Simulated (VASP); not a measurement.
Wanted: the native input for a VASP 6.6.1 run.

| Quantity | Value |
| --- | --- |
| Task | dielectric tensor |
| Functional | r2SCAN |
| Potentials or basis | VASP PAW PBE potentials, release 64 (Ga_d, P, In_d) |
| Cutoff | 520 eV |
| k mesh | 4 × 4 × 4 |
| Occupations | gaussian, width 0.01 eV |
| Spin | no spin polarisation |
| Dipole correction | no |
| Further INCAR settings | ALGO = Normal; EDIFF = 1e-08 |

The structure of In3GaP4 lies in POSCAR:

```
In3GaP4
1.0
    5.7923851478      0.0000000000      0.0000000000
    0.0000000000      5.7923851478      0.0000000000
    0.0000000000      0.0000000000      5.7923851478
Ga P In
1 4 3
Direct
    0.0000000000      0.0000000000      0.0000000000
    0.2388565428      0.2388565428      0.2388565428
    0.7611434572      0.7611434572      0.2388565428
    0.7611434572      0.2388565428      0.7611434572
    0.2388565428      0.7611434572      0.7611434572
    0.5000000000      0.5000000000      0.0000000000
    0.5000000000      0.0000000000      0.5000000000
    0.0000000000      0.5000000000      0.5000000000
```

One way to write it, as run:

INCAR

```
PREC = Accurate
ENCUT = 520
EDIFF = 1E-8
ISMEAR = 0
SIGMA = 0.01
LREAL = False
LASPH = True
NELM = 80
ALGO = Normal
ISIF = 2
LWAVE = False
LCHARG = False
METAGGA = R2SCAN
LMIXTAU = True
LCALCEPS = True
KPAR = 4
```

KPOINTS

```
regular mesh
0
Gamma
  4 4 4
```

Potentials or basis: VASP PAW PBE potentials, release 64 (Ga_d, P, In_d).

Run with:

```bash
$ cat potpaw_PBE.64/Ga_d/POTCAR potpaw_PBE.64/P/POTCAR potpaw_PBE.64/In_d/POTCAR > POTCAR
$ mpirun -np 4 vasp_std > vasp.out
```

It gave:

The band gap on the k mesh is 1.22 eV, the electronic dielectric tensor (diagonal) is 9.48 and the born charges (mean of the diagonal) is Ga +2.39; P -2.49; In +2.52 e.

Caveat: spin-orbit coupling is left out, which moves the levels of the heavy elements.

Wall time 71 min on 4 MPI ranks on Intel(R) Xeon(R) Platinum 8259CL CPU @ 2.50GHz (Skylake/Cascade Lake), with other jobs on the host, peak memory 0.9 GiB a rank.

Follow-up:

The output of the VASP run above holds a warning:

```
One or more components of EFIELD_PEAD are too large for comfort. In
all probability, you are too near to the onset of Zener tunneling.
Possible SOLUTIONS:
) Choose a smaller electric field.
) Use a less dense grid of k-points.
```

The finite field is too strong for this gap and k mesh. Near the onset of Zener tunnelling the polarised state is no longer stable, and the response needn't be linear. A weaker field also needs a tight EDIFF, as the signal shrinks with it.

The run was repeated with this line in the INCAR, and nothing else changed:

```
EFIELD_PEAD = 0.002 0.002 0.002
```

The warning no longer appears.

|  | first run | second run |
| --- | --- | --- |
| electronic dielectric constant, mean of the diagonal | 9.48 | 9.42 |
| largest Born charge in size, mean of the diagonal (e) | 2.52 | 2.52 |

Here the values hardly move, which could only be known by checking.

Both runs used VASP 6.6.1, the later one in a build with local bug fixes. The second took 103 min on one core of an Intel Xeon 6975P-C, on a shared host.
